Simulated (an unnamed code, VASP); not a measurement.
# HfS2: VASP beside the unnamed code, part 2 of 2

Aim: how closely do two programs agree when they are given the same cell, functional and k mesh?

VASP 6.6.1 and the unnamed code.

So far: Set-up; the unnamed code: G0W0 gap, PBE.

In doubt: GW ran without a cut-off Coulomb interaction for the vacuum, so the values of those runs are not to be relied on.

**3. VASP: G0W0 gap, PBE**

Level of this step: G0W0 on PBE; plane waves and PAW (Hf_sv_GW, S_GW) (VASP).

The same cell, functional and mesh now go to VASP, with its own data sets and cutoff.

Lines of VASP's logs that name or quote its potential files are left out.

INCAR

```
SYSTEM = HfS2
PREC = Accurate
ENCUT = 330
ISMEAR = 0
SIGMA = 0.01
LREAL = .FALSE.
GGA = PE
NBANDS = 392
LASPH = .TRUE.
ALGO = EVGW0
NELMGW = 1
ENCUTGW = 90
NOMEGA = 48
PRECFOCK = Fast
NBANDSGW = 24
LWAVE = .FALSE.
LCHARG = .FALSE.
```

POSCAR

```
HfS2
1.0
    4.0792851200      0.0000000000      0.0000000000
   -2.0396425600      3.5327645432      0.0000000000
    0.0000000000      0.0000000000     14.0000000000
Hf S
1 2
Direct
    0.0000000000      0.0000000000      0.5000000000
    0.3333333333      0.6666666667      0.5869699724
    0.6666666667      0.3333333333      0.4130300276
```

KPOINTS

```
Automatic mesh
0
Gamma
9 9 1
0 0 0
```

Potentials, in the order of the species: Hf_sv_GW and S_GW (PBE family, release 64).

Command:

```console
$ mpirun -np 8 vasp_std
```

Numbers of over 12 decimals in the logs are rounded to 6 here.

Output:

```text
[banner, memory and clock lines left out]
running    8 mpi-ranks, on    1 nodes
 distrk:  each k-point on    8 cores,    1 groups
 distr:  one band on    1 cores,    8 groups

 POSCAR found type information on POSCAR HfS
 POSCAR found :  2 types and       3 ions
|                                                                             |
|           W    W    AA    RRRRR   N    N  II  N    N   GGGG   !!!           |
|           W    W   A  A   R    R  NN   N  II  NN   N  G    G  !!!           |
|           W    W  A    A  R    R  N N  N  II  N N  N  G       !!!           |
|           W WW W  AAAAAA  RRRRR   N  N N  II  N  N N  G  GGG   !            |
|           WW  WW  A    A  R   R   N   NN  II  N   NN  G    G                |
|           W    W  A    A  R    R  N    N  II  N    N   GGGG   !!!           |
|                                                                             |
|     For optimal performance we recommend to set                             |
|       NCORE = 2 up to number-of-cores-per-socket                            |
|     NCORE specifies how many cores store one orbital (NPAR=cpu/NCORE).      |
|     This setting can greatly improve the performance of VASP for DFT.       |
|     The default, NCORE=1 might be grossly inefficient on modern             |
|     multi-core architectures or massively parallel machines. Do your [...]  |
|     Unfortunately you need to use the default for GW and RPA                |
|     calculations (for HF NCORE is supported but not extensively tested      |
|     yet).                                                                   |
|                                                                             |

|                                                                             |
|           W    W    AA    RRRRR   N    N  II  N    N   GGGG   !!!           |
|           W    W   A  A   R    R  NN   N  II  NN   N  G    G  !!!           |
|           W    W  A    A  R    R  N N  N  II  N N  N  G       !!!           |
|           W WW W  AAAAAA  RRRRR   N  N N  II  N  N N  G  GGG   !            |
|           WW  WW  A    A  R   R   N   NN  II  N   NN  G    G                |
|           W    W  A    A  R    R  N    N  II  N    N   GGGG   !!!           |
|                                                                             |
|     The default for ENCUTGWSOFT is different in this version of VASP.       |
|     please manually set ENCUTGWSOFT =90 in the INCAR file.                  |
|                                                                             |

 LDA part: xc-table for (Slater+PW92), standard interpolation
 found WAVECAR, reading the header
 POSCAR, INCAR and KPOINTS ok, starting setup
 FFT: planning ... GRIDC
 FFT: planning ... GRID_SOFT
 FFT: planning ... GRID
 reading WAVECAR
 the WAVECAR file was read successfully
 initial charge from wavefunction

 The Fermi energy was updated, please check that it is located mid-gap
 values below the HOMO (VB) or above the LUMO (CB) will cause erroneous energies
 E-fermi :  -1.8515

 calculate exact exchange contribution
 the WAVEDER file was read successfully
|                                                                             |
|           W    W    AA    RRRRR   N    N  II  N    N   GGGG   !!!           |
|           W    W   A  A   R    R  NN   N  II  NN   N  G    G  !!!           |
|           W    W  A    A  R    R  N N  N  II  N N  N  G       !!!           |
|           W WW W  AAAAAA  RRRRR   N  N N  II  N  N N  G  GGG   !            |
|           WW  WW  A    A  R   R   N   NN  II  N   NN  G    G                |
|           W    W  A    A  R    R  N    N  II  N    N   GGGG   !!!           |
|                                                                             |
|     Automatic setting of frequency mesh for GW failed. Frequency mesh       |
|     properly not suitable for determining QP energies. Consider             |
|     increasing number of kpoints.                                           |
|                                                                             |

energies w=
    0.000    0.000    0.914    0.000    1.824    0.000    2.727    0.000
    3.620    0.000    4.501    0.000    5.368    0.000    6.220    0.000
    7.057    0.000    7.878    0.000    8.685    0.000    9.478    0.000
   10.260    0.000   11.033    0.000   11.798    0.000   12.558    0.000
   13.315    0.000   14.074    0.000   14.836    0.000   15.605    0.000
   16.384    0.000   17.178    0.000   17.991    0.000   18.827    0.000
   19.692    0.000   20.592    0.000   21.534    0.000   22.526    0.000
   23.577    0.000   24.699    0.000   25.905    0.000   27.211    0.000
   28.636    0.000   30.206    0.000   31.952    0.000   33.912    0.000
   36.137    0.000   38.696    0.000   41.677    0.000   45.206    0.000
   49.457    0.000   54.688    0.000   61.288    0.000   69.877    0.000
   81.510    0.000   98.130    0.000  123.760    0.000  168.299    0.000
 responsefunction array rank=     400
 LDA part: xc-table for (Slater+PW92), standard interpolation

 allocating   6 responsefunctions rank=   400
 shmem allocating  48 responsefunctions rank=   400
 response function shared by NCSHMEM nodes    1
 Doing            6  frequencies on each core in blocks of           48
NQ=   1    0.0000    0.0000    0.0000,
|.........|.........|.........|.........|.........|.........|.........|.........
 performed        964000 updates of chi_q(r,r)
 total number of BLAS operations       1228.41 Gflops
NQ=   2    0.1111   -0.0000    0.0000,
|.........|.........|.........|.........|.........|.........|.........|.........
 performed       2888000 updates of chi_q(r,r)
 total number of BLAS operations       3462.88 Gflops
NQ=   3    0.2222   -0.0000    0.0000,
|.........|.........|.........|.........|.........|.........|.........|.........
 performed       4812000 updates of chi_q(r,r)
 total number of BLAS operations       5697.34 Gflops
NQ=   4    0.3333   -0.0000    0.0000,
|.........|.........|.........|.........|.........|.........|.........|.........
 performed       6736000 updates of chi_q(r,r)
 total number of BLAS operations       8062.70 Gflops
NQ=   5    0.4444   -0.0000    0.0000,
|.........|.........|.........|.........|.........|.........|.........|.........
 performed       8660000 updates of chi_q(r,r)
 total number of BLAS operations      10452.25 Gflops
NQ=   6    0.1111    0.1111    0.0000,
|.........|.........|.........|.........|.........|.........|.........|.........
 performed      10584000 updates of chi_q(r,r)
 total number of BLAS operations      12781.54 Gflops
NQ=   7    0.2222    0.1111    0.0000,
|.........|.........|.........|.........|.........|.........|.........|.........
 performed      12846000 updates of chi_q(r,r)
 total number of BLAS operations      15520.83 Gflops
NQ=   8    0.3333    0.1111    0.0000,
|.........|.........|.........|.........|.........|.........|.........|.........
 performed      15108000 updates of chi_q(r,r)
 total number of BLAS operations      18288.36 Gflops
NQ=   9    0.4444    0.1111    0.0000,
|.........|.........|.........|.........|.........|.........|.........|.........
 performed      17032000 updates of chi_q(r,r)
 total number of BLAS operations      20726.68 Gflops
NQ=  10    0.2222    0.2222    0.0000,
|.........|.........|.........|.........|.........|.........|.........|.........
 performed      18956000 updates of chi_q(r,r)
 total number of BLAS operations      23104.12 Gflops
NQ=  11    0.3333    0.2222    0.0000,
|.........|.........|.........|.........|.........|.........|.........|.........
 performed      21218000 updates of chi_q(r,r)
 total number of BLAS operations      25928.56 Gflops
NQ=  12    0.3333    0.3333    0.0000,
|.........|.........|.........|.........|.........|.........|.........|.........
 performed      22389000 updates of chi_q(r,r)
 total number of BLAS operations      27420.58 Gflops
 resolving degeneracies of screened two electron integrals

 calculate QP shifts <psi_nk| G(iteration)W_0 |psi_nk>: iteration 1
 entering main loop
```

Hardware: 8 MPI ranks of AMD EPYC 7R43 (Zen 3), shared host.

From OUTCAR (step 3):

```text
ion  position               nearest neighbor table
   1  0.000  0.000  0.500-   2 2.65   3 2.65   3 2.65   2 2.65   3 2.65   2 2.65
   2  0.333  0.667  0.587-   1 2.65   1 2.65   1 2.65
   3  0.667  0.333  0.413-   1 2.65   1 2.65   1 2.65

  LATTYP: Found a hexagonal cell.
 ALAT       =     4.0792851200
 C/A-ratio  =     3.4319738847

 Subroutine GETGRP returns: Found 12 space group operations
 (whereof 12 operations were pure point group operations)

The static configuration has the point symmetry D_3d.

 Found     12 irreducible k-points:

   k-points           NKPTS =     12   k-points in BZ     NKDIM =     81   number of bands    NBANDS=    392

   dimension x,y,z NGX =    24 NGY =   24 NGZ =   84
   dimension x,y,z NGXF=    48 NGYF=   48 NGZF=  168

   ENCUT  =  330.0 eV  24.25 Ry    4.92 a.u.   6.04  6.04 20.74*2*pi/ulx,y,z

   NELECT =      24.0000    total number of electrons

  energy-cutoff  :      330.00
  volume of cell :      201.76
      direct lattice vectors                 reciprocal lattice vectors
     4.079285120  0.000000000  0.000000000     0.245140992  0.141532218  0.000000000
    -2.039642560  3.532764543  0.000000000     0.000000000  0.283064435  0.000000000
     0.000000000  0.000000000 14.000000000     0.000000000  0.000000000  0.071428571

 k-points in reciprocal lattice and weights: Automatic mesh
   0.00000000  0.00000000  0.00000000       0.012
   0.11111111 -0.00000000  0.00000000       0.074
   0.22222222 -0.00000000  0.00000000       0.074
   0.33333333 -0.00000000  0.00000000       0.074
   0.44444444 -0.00000000  0.00000000       0.074
   0.11111111  0.11111111  0.00000000       0.074
   0.22222222  0.11111111  0.00000000       0.148
   0.33333333  0.11111111  0.00000000       0.148
   0.44444444  0.11111111  0.00000000       0.074
   0.22222222  0.22222222  0.00000000       0.074
   0.33333333  0.22222222  0.00000000       0.148
   0.33333333  0.33333333  0.00000000       0.025

 E-fermi :  -1.8515

 QP shifts <psi_nk| G(iteration)W_0 |psi_nk>: iteration 1
 for sc-GW calculations column KS-energies equals QP-energies in previous step
 and V_xc(KS)=  KS-energies - (<T + V_ion + V_H > + <T+V_H+V_ion>^1  + <V_x>^1)
 k-point   1 :       0.0000    0.0000    0.0000
  band No.  KS-energies  QP-energies   sigma(KS)   V_xc(KS)     V^pw_x(r,r')   Z            occupation Imag(sigma)
    ...
      9      -5.6555      -6.6615     -13.1101     -11.7559     -15.6004       0.7429       2.0000       0.6727
     10      -3.0951      -3.8565     -14.2885     -13.2776     -15.7188       0.7532       2.0000       0.2932
     11      -3.0951      -3.8565     -14.2885     -13.2776     -15.7188       0.7532       2.0000       0.2932
     12      -3.0659      -3.9308     -13.0402     -11.8842     -14.6431       0.7482       2.0000       0.3669
     13      -0.9633      -0.0515     -11.2425     -12.4438      -7.3285       0.7590       0.0000      -0.3955
     14      -0.9633      -0.0515     -11.2425     -12.4438      -7.3285       0.7590       0.0000      -0.3955
     15      -0.2079       0.5140     -10.3181     -11.2765      -6.2288       0.7531       0.0000      -0.4679
     16       2.5017       2.9515      -5.4154      -5.9548      -2.7466       0.8338       0.0000      -0.3470
    ...

 k-point   2 :       0.1111   -0.0000    0.0000
  band No.  KS-energies  QP-energies   sigma(KS)   V_xc(KS)     V^pw_x(r,r')   Z            occupation Imag(sigma)
    ...
      9      -5.5990      -6.5977     -13.1802     -11.8381     -15.6429       0.7441       2.0000       0.6591
     10      -3.6553      -4.4687     -13.7473     -12.6650     -15.1814       0.7516       2.0000       0.3261
     11      -3.3217      -4.0789     -14.1193     -13.1124     -15.5043       0.7520       2.0000       0.2995
     12      -2.9258      -3.7509     -13.3199     -12.2186     -14.8595       0.7492       2.0000       0.3475
     13      -0.8446       0.0305     -11.1304     -12.2835      -7.2851       0.7588       0.0000      -0.3958
     14      -0.6852       0.2223     -11.4403     -12.6439      -7.4970       0.7540       0.0000      -0.4143
     15       0.0828       0.8959     -10.9739     -12.0601      -6.8385       0.7486       0.0000      -0.5020
     16       2.1505       3.0623     -10.2955     -11.4694      -6.7346       0.7768       0.0000      -0.4278
    ...

 k-point   3 :       0.2222   -0.0000    0.0000
  band No.  KS-energies  QP-energies   sigma(KS)   V_xc(KS)     V^pw_x(r,r')   Z            occupation Imag(sigma)
    ...
      9      -5.4766      -6.3483     -14.0663     -12.8882     -16.3221       0.7399       2.0000       0.5159
     10      -4.3789      -5.2879     -13.2312     -12.0152     -14.9794       0.7476       2.0000       0.4199
     11      -3.7457      -4.5372     -13.9617     -12.9063     -15.4548       0.7499       2.0000       0.3312
     12      -2.7730      -3.5482     -13.6936     -12.6577     -15.1547       0.7483       2.0000       0.3263
     13      -0.8062       0.0176     -10.8890     -11.9757      -7.1461       0.7581       0.0000      -0.3901
     14      -0.1894       0.7536     -11.6697     -12.9273      -7.4481       0.7498       0.0000      -0.4750
     15       0.4179       1.3774     -11.6664     -12.9574      -7.2862       0.7432       0.0000      -0.5640
     16       1.6555       2.5718     -10.3605     -11.5388      -6.8330       0.7776       0.0000      -0.3927
    ...

 k-point   4 :       0.3333   -0.0000    0.0000
  band No.  KS-energies  QP-energies   sigma(KS)   V_xc(KS)     V^pw_x(r,r')   Z            occupation Imag(sigma)
    ...
      9      -5.2078      -6.0719     -14.1028     -12.9342     -16.2984       0.7395       2.0000       0.4926
     10      -4.3655      -5.2685     -13.1798     -11.9654     -15.0715       0.7436       2.0000       0.4614
     11      -4.1144      -4.9619     -13.9279     -12.7949     -15.6318       0.7481       2.0000       0.3673
     12      -2.9869      -3.7747     -13.6643     -12.6094     -15.1563       0.7468       2.0000       0.3386
     13      -0.8160      -0.0108     -10.8416     -11.9040      -7.1849       0.7579       0.0000      -0.3841
     14       0.0967       1.0898     -11.7922     -13.1214      -7.2617       0.7471       0.0000      -0.5161
     15       0.2231       1.2198     -11.7443     -13.0833      -7.2959       0.7444       0.0000      -0.5399
     16       1.9174       2.9182     -11.1047     -12.4048      -7.3928       0.7698       0.0000      -0.4265
    ...

[... 4 further parts left out ...]
```

**4. Side by side**

Known differences besides the PAW data sets themselves: the two programs' PAW sets differ in cores and partial waves, which matters most in GW; the data sets hold 38 valence electrons in the unnamed code (default PAW (the set named soft_2) files) and 24 in VASP; the cutoff is 420 eV in the unnamed code and 330 eV in VASP; the unnamed code integrates over frequency by contour deformation, VASP on a grid of NOMEGA points. Total energies have different zeros and are not compared.

Both answers:

```tsv
quantity	unnamed code	VASP	difference
G0W0 gap on the mesh (eV)	3.11	3.47	-0.37
PBE gap under it (eV)	1.79	1.78	+0.01
```

**5. Looking for the cause**

The difference is large enough to ask for its cause, so further runs change the set-up of one program at a time, as the table lists.

```tsv
run	difference in G0W0 gap on the mesh (eV)
as above	-0.37
The unnamed code's larger PAW set (cutoff 620 eV)	-0.38
norm-conserving potentials (cutoff 789 eV)	-0.36
```

Wall times of the further runs, in the table's order: the unnamed code 7.1 min and the unnamed code 6.5 min, on 4 threads of Arm Neoverse V1, shared host.

**6. What came out**

```yaml
difference_in_g0w0_gap_on_the_mesh_g0w0_gap_pbe: -0.37 eV
```

The difference in G0W0 gap on the mesh is -0.37 eV (G0W0 gap, PBE), beyond the 0.15 eV picked in this series as the mark of a large difference. For G0W0 gap, PBE: no further run halves the difference in G0W0 gap on the mesh; only the unnamed code's side was varied, and the unnamed code's runs with other potentials lie closer to each other than to VASP, which for this quantity points to VASP's side; this was not tested here. How closely two codes agree says nothing of how well the functional describes the real material.

**Going back to the frequency grid**

Before these numbers are used, one warning in the log of VASP's run of step 3 needs an answer:

```text
 -----------------------------------------------------------------------------
|                                                                             |
|           W    W    AA    RRRRR   N    N  II  N    N   GGGG   !!!           |
|           W    W   A  A   R    R  NN   N  II  NN   N  G    G  !!!           |
|           W    W  A    A  R    R  N N  N  II  N N  N  G       !!!           |
|           W WW W  AAAAAA  RRRRR   N  N N  II  N  N N  G  GGG   !            |
|           WW  WW  A    A  R   R   N   NN  II  N   NN  G    G                |
|           W    W  A    A  R    R  N    N  II  N    N   GGGG   !!!           |
|                                                                             |
|     Automatic setting of frequency mesh for GW failed. Frequency mesh       |
|     properly not suitable for determining QP energies. Consider             |
|     increasing number of kpoints.                                           |
|                                                                             |
 -----------------------------------------------------------------------------
```

NOMEGA = 48 has to cover frequencies up to 168 eV, and near 10 eV its points are 0.78 eV apart. Its first step, 0.91 eV, is too large beside a starting gap of 1.78 eV. The warning suggests more k points, but the grid itself can be refined on the same mesh. A coarse grid also brings a wide broadening, because the default CSHIFT goes as OMEGAMAX/NOMEGA, and that shifts the quasiparticle levels.

The cure is more frequencies, with the end of the grid's dense part (OMEGAMAX) set by hand. CSHIFT is fixed as well, or the broadening would change with every grid. After a fresh ground state and empty bands, the GW step runs with these changes:

```diff
-NOMEGA = 48
+NOMEGA = 384
+MAXMEM = 1400
+OMEGAMAX = 30
+CSHIFT = 0.2
```

MAXMEM only caps each rank's memory. Started by `mpirun -np 14 vasp_std`, it gives these band edges in OUTCAR:

```text
 k-point   6 :       0.1111    0.1111    0.0000
  band No.  KS-energies  QP-energies   sigma(KS)   V_xc(KS)     V^pw_x(r,r')   Z            occupation Imag(sigma)
    ...
     12      -2.7397      -3.3756     -13.5473     -12.6575     -15.2240       0.7147       2.0000       0.0443
    ...
 k-point   1 :       0.0000    0.0000    0.0000
  band No.  KS-energies  QP-energies   sigma(KS)   V_xc(KS)     V^pw_x(r,r')   Z            occupation Imag(sigma)
    ...
     13      -0.9633      -0.2435     -11.4541     -12.4438      -7.3285       0.7273       0.0000      -0.0661
```

The series that tests it:

| run | NOMEGA | OMEGAMAX (eV) | CSHIFT (eV) | spacing near 10 eV (eV) | grid warning | gap (eV) |
| --- | --- | --- | --- | --- | --- | --- |
| first run | 48 | default | default | 0.78 | yes | 3.473 |
| the same again | 48 | default | default | 0.78 | yes | 3.473 |
| test | 192 | 30 | 0.4 | 0.29 | no | 3.159 |
| test | 192 | 30 | 0.2 | 0.29 | no | 3.137 |
| rerun | 384 | 30 | 0.2 | 0.15 | no | 3.132 |

Doubling the grid from 192 to 384 points moves the gap by 5 meV, and the warning is gone. Halving the broadening from 0.4 to 0.2 eV moves it by 22 meV. The rerun is thus converged in the frequency integration to about 0.03 eV. The first run was on 8 MPI ranks of AMD EPYC 7R43 (Zen 3), shared host. The new runs used another build of VASP 6.6.1, on 14 MPI ranks of AMD EPYC (Zen 3) in a virtual machine, shared host.

The quasiparticle gap on this mesh is 3.13 eV, not 3.47 eV: the first grid put it 0.34 eV (11 %) too high. The GW correction to the starting gap is +1.36 eV in place of +1.70 eV. The smallest direct gap goes from 3.57 to 3.23 eV. Any other number that rests on VASP's first quasiparticle levels is still that of the coarse grid. Convergence in the bands, the response cutoff and the k mesh is a separate matter, which this test doesn't settle.

Beside the unnamed code, whose run is unchanged:

| quantity (eV) | unnamed code | VASP, first | VASP, rerun | difference, first | difference, rerun |
| --- | --- | --- | --- | --- | --- |
| G0W0 gap | 3.11 | 3.47 | 3.13 | -0.37 | -0.03 |

The two programs' G0W0 gaps were 0.37 eV apart, and now are 0.03 eV apart. Most of the first difference came from VASP's frequency grid.

[Lines on the potential files, build, host, timing and source positions are cut from VASP's logs without a mark.]

[Logs are printed without paths, hosts, clocks, repeated set-up lines and the standing remarks that a program may print on its own settings, such as how far it seeks lower states.]

[Hosts, paths, dates, database ids (printed as entryN), source tags and the programs' standing remarks are cut or masked in the printed files.]
